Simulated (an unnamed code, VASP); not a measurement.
# Al36N35O (O_N) in two plane-wave programs

One calculation is typed for both programs; each brings its own data sets. How far apart do they land? The cell is taken from a series of runs on this material, whose earlier steps may have relaxed, scaled, displaced or heated it; both programs get it as it stands.

Main program and level: unnamed code; plane waves, with VASP 6.6.1 beside it; single point at HSE06.

## 1. The structure

The cell holds 72 atoms: 36 Al, 35 N and 1 O. Cell: a = 9.320 Å, b = 9.320 Å, c = 9.956 Å, α = 90.0°, β = 90.0°, γ = 120.0°. It derives from AlN (AlN (P6_3mc)). Nearest the centre at fractional (0.556, 0.444, 0.440): O72 at 0.01 Å, Al30 at 1.95 Å, Al18 at 1.95 Å, Al14 at 1.95 Å, Al17 at 1.98 Å, N67 at 3.05 Å, N55 at 3.05 Å, N52 at 3.05 Å. The cell carries charge +1.

Coordinates:

```
Al N O
1.0
     9.31957    0.00000    0.00000
    -4.65978    8.07098    0.00000
     0.00000    0.00000    9.95648
Al N O
36 35 1
Direct
  0.22083 0.11059 0.24869
  0.10981 0.22164 0.50017
  0.22133 0.11093 0.74989
  0.11063 0.22205 0.99921
  0.22087 0.44365 0.24869
  0.11094 0.55562 0.49947
  0.22135 0.44382 0.74989
  0.11098 0.55576 0.99925
  0.22199 0.77769 0.24910
  0.11093 0.88872 0.49948
  0.22196 0.77766 0.74955
  0.11096 0.88867 0.99925
  0.55598 0.11059 0.24868
  0.44040 0.21468 0.50109
  0.55576 0.11095 0.74987
  0.44369 0.22122 0.99969
  0.55534 0.44433 0.24116
  0.44054 0.55915 0.50112
  0.55526 0.44432 0.75218
  0.44371 0.55591 0.99967
  0.55600 0.77877 0.24868
  0.44406 0.88871 0.49949
  0.55582 0.77825 0.74989
  0.44391 0.88868 0.99923
  0.88861 0.11102 0.24882
  0.77799 0.22167 0.50018
  0.88858 0.11101 0.74997
  0.77758 0.22209 0.99920
  0.88905 0.44366 0.24868
  0.78494 0.55925 0.50111
  0.88866 0.44384 0.74987
  0.77839 0.55595 0.99967
  0.88907 0.77879 0.24869
  0.77804 0.88987 0.50016
  0.88868 0.77826 0.74989
  0.77758 0.88900 0.99923
  0.22271 0.11264 0.43977
  0.11103 0.22198 0.18996
  0.22217 0.11132 0.94027
  0.11091 0.22193 0.69017
  0.22278 0.44392 0.43976
  0.11102 0.55531 0.19024
  0.22218 0.44480 0.94025
  0.11088 0.55509 0.68968
  0.22183 0.77787 0.43997
  0.11103 0.88867 0.19024
  0.22179 0.77785 0.94001
  0.11086 0.88871 0.68968
  0.55572 0.11268 0.43973
  0.44456 0.22244 0.19205
  0.55480 0.11133 0.94024
  0.44516 0.22376 0.68872
  0.44458 0.55507 0.19202
  0.55510 0.44450 0.94204
  0.44520 0.55438 0.68875
  0.55575 0.77692 0.43975
  0.44441 0.88866 0.19022
  0.55485 0.77744 0.94026
  0.44449 0.88870 0.68970
  0.88846 0.11120 0.43979
  0.77768 0.22201 0.18994
  0.88842 0.11120 0.94017
  0.77760 0.22194 0.69018
  0.88700 0.44394 0.43974
  0.77721 0.55510 0.19203
  0.88832 0.44483 0.94024
  0.77582 0.55439 0.68874
  0.88702 0.77695 0.43976
  0.77772 0.88865 0.18998
  0.88833 0.77746 0.94027
  0.77762 0.88861 0.69016
  0.55518 0.44450 0.43900
```

## 2. VASP: single point, HSE06

With cell and atoms fixed, the geometry can't cause a difference; cores, projectors, grids and the points listed under the comparison can.

Lines of VASP's logs that name or quote its potential files are left out.

The run reads the wave functions of an earlier VASP run, which isn't shown here.

INCAR

```
SYSTEM = Al36N35O
PREC = Accurate
ENCUT = 520
EDIFF = 1E-06
NELM = 100
ISMEAR = 0
SIGMA = 0.01
LREAL = Auto
ALGO = Normal
LHFCALC = .TRUE.
AEXX = 0.25
GGA = PE
HFSCREEN = 0.208
LASPH = .TRUE.
NELECT = 288
NBANDS = 194
PRECFOCK = Fast
LORBIT = 11
LWAVE = .FALSE.
LCHARG = .FALSE.
ISIF = 2
ISYM = 0
```

POSCAR

```
Al36N35O
1.0
    9.3195655359      0.0000000860      0.0000000000
   -4.6597828424      8.0709804634      0.0000000000
    0.0000000000      0.0000000000      9.9564777190
Al N O
36 35 1
Direct
    0.2208303969      0.1105858853      0.2486886312
    0.1098074193      0.2216405739      0.5001710927
    0.2213315527      0.1109254324      0.7498871396
    0.1106307773      0.2220517415      0.9992128778
    0.2208680506      0.4436460047      0.2486921363
    0.1109416504      0.5556159861      0.4994722247
    0.2213520125      0.4438191846      0.7498866448
    0.1109768053      0.5557633681      0.9992462282
    0.2219942017      0.7776897827      0.2491007310
    0.1109264866      0.8887235454      0.4994815850
    0.2219581232      0.7776550388      0.7495542318
    0.1109603801      0.8886734762      0.9992466388
    0.5559810793      0.1105852726      0.2486846288
    0.4403962469      0.2146846425      0.5010866812
    0.5557633001      0.1109514635      0.7498706767
    0.4436909946      0.2212243498      0.9996929906
    0.5553356979      0.4443292863      0.2411599051
    0.4405442673      0.5591451279      0.5011191616
    0.5552577092      0.4443225677      0.7521820687
    0.4437067973      0.5559069293      0.9996695804
    0.5559993316      0.7787712367      0.2486807743
    0.4440620802      0.8887145625      0.4994912834
    0.5558249047      0.7782505502      0.7498930076
    0.4439076741      0.8886769165      0.9992275500
    0.8886108008      0.1110227583      0.2488171315
    0.7779940577      0.2216672257      0.5001781563
    0.8885789802      0.1110089352      0.7499659632
    0.7775796402      0.2220945266      0.9991999485
    0.8890532492      0.4436638878      0.2486803147
    0.7849379073      0.5592469699      0.5011131602
    0.8886565117      0.4438427414      0.7498745196
    0.7783940995      0.5559450233      0.9996737155
    0.8890713310      0.7787902137      0.2486891379
    0.7780397356      0.8898715084      0.5001588435
    0.8886846495      0.7782646885      0.7498929516
    0.7775848932      0.8889969658      0.9992320860
    0.2227060282      0.1126374552      0.4397676527
    0.1110310950      0.2219818080      0.1899577272
    0.2221705696      0.1113202332      0.9402655660
    0.1109061218      0.2219307064      0.6901727645
    0.2227809245      0.4439162490      0.4397582501
    0.1110214570      0.5553078370      0.1902361451
    0.2221781601      0.4448020528      0.9402515110
    0.1108788838      0.5550890513      0.6896778054
    0.2218309749      0.7778692562      0.4399692502
    0.1110298292      0.8886653247      0.1902444526
    0.2217855819      0.7778528082      0.9400149175
    0.1108613062      0.8887069607      0.6896828835
    0.5557214580      0.1126812390      0.4397335623
    0.4445636657      0.2224403766      0.1920503271
    0.5548013565      0.1113259175      0.9402448419
    0.4451640199      0.2237609637      0.6887243009
    0.4445767260      0.5550685848      0.1920158848
    0.5550975470      0.4444996038      0.9420415552
    0.4452020370      0.5543828230      0.6887547292
    0.5557509474      0.7769179881      0.4397492175
    0.4444095567      0.8886639628      0.1902249371
    0.5548502773      0.7774399146      0.9402629808
    0.4444884106      0.8887043588      0.6897005638
    0.8884641488      0.1111956201      0.4397919968
    0.7776845509      0.2220072719      0.1899355300
    0.8884174180      0.1112002310      0.9401737438
    0.7776025103      0.2219448311      0.6901779295
    0.8870024343      0.4439422900      0.4397405846
    0.7772103154      0.5551026611      0.1920252016
    0.8883166998      0.4448250410      0.9402409594
    0.7758235066      0.5543927158      0.6887388457
    0.8870194636      0.7769475191      0.4397600952
    0.7777175882      0.8886501329      0.1899750567
    0.8883290433      0.7774594417      0.9402694022
    0.7776203093      0.8886144079      0.6901597358
    0.5551847683      0.4445044651      0.4390020850
```

KPOINTS

```
Automatic mesh
0
Gamma
1 1 1
0.25 0.25 0.25
```

Potentials, in the order of the species: Al, N and O (PBE family, release 64).

Command:

```sh
> export OMP_NUM_THREADS=4
> mpirun -np 1 vasp_std
```

Numbers of over 12 decimals in the logs are rounded to 6 here.

The log of the run:

```text
[banner, memory and clock lines left out]
running    1 mpi-ranks, on    1 nodes
[...]
Offloading initialized ...    1 GPUs detected
[...]
LDA part: xc-table for (Slater+PW92), standard interpolation
|                                                                             |
|           W    W    AA    RRRRR   N    N  II  N    N   GGGG   !!!           |
|           W    W   A  A   R    R  NN   N  II  NN   N  G    G  !!!           |
|           W    W  A    A  R    R  N N  N  II  N N  N  G       !!!           |
|           W WW W  AAAAAA  RRRRR   N  N N  II  N  N N  G  GGG   !            |
|           WW  WW  A    A  R   R   N   NN  II  N   NN  G    G                |
|           W    W  A    A  R    R  N    N  II  N    N   GGGG   !!!           |
|                                                                             |
|     Your generating k-point grid is not commensurate with the symmetry      |
|     of the lattice. This can cause slow convergence with respect to         |
|     k-points for HF-type calculations.                                      |
[...]
|      ) and/or shift your grid to Gamma (G) (e.g. required for               |
|        hexagonal, fcc, and fcc-orthorhombic lattices).                      |
|      ) and/or set KBLOWUP = .FALSE.                                         |
|                                                                             |

 found WAVECAR, reading the header
 POSCAR, INCAR and KPOINTS ok, starting setup
[...]
reading WAVECAR
 the WAVECAR file was read successfully
 initial charge from wavefunction
 entering main loop
       N       E                     dE             d eps       ncg     rms          rms(c)
DAV:   1    -0.636250667163E+03   -0.63625E+03   -0.17201E+01  2824   0.876E+00    0.491E+01
DAV:   2    -0.636381571588E+03   -0.13090E+00   -0.48934E-01  2736   0.181E+00    0.352E+01
DAV:   3    -0.636361611042E+03    0.19961E-01   -0.12404E-02  2640   0.283E-01    0.219E+01
DAV:   4    -0.636353868126E+03    0.77429E-02   -0.43597E-03  2680   0.138E-01    0.131E+01
[...]
DAV:   9    -0.636350224745E+03    0.24174E-04   -0.11126E-05  2680   0.884E-03    0.844E-01
DAV:  10    -0.636350218453E+03    0.62928E-05   -0.33548E-06  1976   0.525E-03    0.487E-01
DAV:  11    -0.636350217863E+03    0.58986E-06   -0.17504E-06  1696   0.380E-03
   1 F= -.63635022E+03 E0= -.63635022E+03  d E =-.772769E-57
```

From OUTCAR (step 2):

```text
 POSITION                                       TOTAL-FORCE (eV/Angst)
 -----------------------------------------------------------------------------------
      1.54274      0.89254      2.47606         0.026563     -0.020544     -0.005298
     -0.00944      1.78886      4.97994        -0.024446      0.006533      0.000486
      1.54583      0.89528      7.46623         0.024710     -0.016902     -0.007343
     -0.00368      1.79218      9.94864        -0.025627      0.014415     -0.002582
     -0.00890      3.58066      2.47610         0.019455     -0.013355     -0.008129
     -1.55512      4.48437      4.97298        -0.023640      0.016322     -0.001685
     -0.00520      3.58206      7.46623         0.020805     -0.012188     -0.007305
     -1.55548      4.48556      9.94897        -0.028866      0.012753     -0.006585
     -1.55498      6.27672      2.48017         0.030640     -0.015736     -0.006177
     -3.10747      7.17287      4.97308        -0.022200      0.013977      0.002236
     -1.55515      6.27644      7.46292         0.023539     -0.016192     -0.006269
     -3.10692      7.17247      9.94898        -0.025464      0.017851     -0.003020
      4.66620      0.89253      2.47602         0.030377     -0.018817     -0.006278
      3.10392      1.73272      4.98906        -0.020361     -0.005442      0.009700
[...]
-----------------------------------------------------------------------------------
    total drift:                                0.004057     -0.006856      0.072526

  FREE ENERGIE OF THE ION-ELECTRON SYSTEM (eV)
  ---------------------------------------------------
  free  energy   TOTEN  =      -636.3502178628 eV

  energy  without entropy=     -636.3502178628  energy(sigma->0) =     -636.35021786
```

The run ends at a pressure of -3.19 GPa, with forces up to 0.048 eV/Å.

## Correction: the electronic cycle stopped too early and VASP summed other k points than those typed

The electronic cycle of VASP's single point in step 2 ended like this:

```text
DAV:   9    -0.636350224745E+03    0.24174E-04   -0.11126E-05  2680   0.884E-03    0.844E-01
DAV:  10    -0.636350218453E+03    0.62928E-05   -0.33548E-06  1976   0.525E-03    0.487E-01
DAV:  11    -0.636350217863E+03    0.58986E-06   -0.17504E-06  1696   0.380E-03
```

It met EDIFF = 1e-06 eV while the density's residual, rms(c) in the last column, was still 0.049. EDIFF only tests the change in energy from one step to the next, and that can pause while the density is still moving.

The log of the same run has this warning:

```text
 -----------------------------------------------------------------------------
|                                                                             |
|           W    W    AA    RRRRR   N    N  II  N    N   GGGG   !!!           |
|           W    W   A  A   R    R  NN   N  II  NN   N  G    G  !!!           |
|           W    W  A    A  R    R  N N  N  II  N N  N  G       !!!           |
|           W WW W  AAAAAA  RRRRR   N  N N  II  N  N N  G  GGG   !            |
|           WW  WW  A    A  R   R   N   NN  II  N   NN  G    G                |
|           W    W  A    A  R    R  N    N  II  N    N   GGGG   !!!           |
|                                                                             |
|     Your generating k-point grid is not commensurate with the symmetry      |
|     of the lattice. This can cause slow convergence with respect to         |
|     k-points for HF-type calculations.                                      |
|     Suggested SOLUTIONS:                                                    |
|      ) If not already the case, use automatic k-point generation,           |
|      ) and/or shift your grid to Gamma (G) (e.g. required for               |
|        hexagonal, fcc, and fcc-orthorhombic lattices).                      |
|      ) and/or set KBLOWUP = .FALSE.                                         |
|                                                                             |
 -----------------------------------------------------------------------------
```

KPOINTS asks for a 1×1×1 mesh shifted by a quarter step, which is 1 point. The lattice's rotations don't map that mesh onto itself, and even with ISYM = 0 VASP adds its images, so it ran on 6 points. The two programs therefore didn't have the same mesh.

The rerun has a tighter EDIFF and sets ISYM = -1, which keeps the points as typed. It starts from fresh semilocal orbitals, as the first run did. Changes to INCAR:

```diff
-EDIFF = 1E-06
+EDIFF = 1E-09
-NELM = 100
+NELM = 300
-ISYM = 0
+ISYM = -1
```

VASP rounds the bands to 224 for these ranks. Started by `mpirun -np 32 vasp_std`, it ends with:

```text
DAV:  26    -0.636852144592E+03   -0.18422E-08   -0.10234E-11   288   0.998E-05    0.198E-05
DAV:  27    -0.636852144593E+03   -0.10201E-08   -0.22924E-11   288   0.986E-05    0.147E-05
DAV:  28    -0.636852144594E+03   -0.24158E-09    0.13113E-12   288   0.979E-05
   1 F= -.63685214E+03 E0= -.63685214E+03  d E =-.920746E-16
```

The runs of the test:

| run | EDIFF (eV) | last rms(c) | k points | energy (eV) | pressure (GPa) | largest force (eV/Å) |
| --- | --- | --- | --- | --- | --- | --- |
| first run | 1e-06 | 4.9e-02 | 6 | -636.3502 | -3.19 | 0.048 |
| test | 1e-08 | 3.9e-05 | 1 | -636.8521 | -3.36 | 0.021 |
| rerun | 1e-09 | 1.5e-06 | 1 | -636.8521 | -3.36 | 0.021 |

The last step of the series changes these results by at most 0.0001 eV, 0.01 GPa and 0.001 eV/Å, which is about how well the rerun is converged in these settings. The warning on the mesh is gone from the rerun's log. The first run was on 1 × NVIDIA H100 80GB HBM3 (shared with other runs) with 1 MPI rank × 4 threads of AMD EPYC 7R13 (Zen 3), shared host. The new runs used another build of VASP 6.6.1, on 32 MPI ranks of AMD EPYC (Zen 3) in a virtual machine, shared host.

The energy goes from -636.3502 to -636.8521 eV and the largest force goes from 0.048 to 0.021 eV/Å. Single force components change by up to 0.044 eV/Å. The rerun's values are the ones to compare with the unnamed code's, although the first run had more k points.

(Part 1 of 2 ends here.)

[Lines on the potential files, build, host, timing and source positions are cut from VASP's logs without a mark.]

[Logs are printed without paths, hosts, clocks, repeated set-up lines and the standing remarks that a program may print on its own settings, such as how far it seeks lower states.]

[Hosts, paths, dates, database ids (printed as entryN), source tags and the programs' standing remarks are cut or masked in the printed files.]
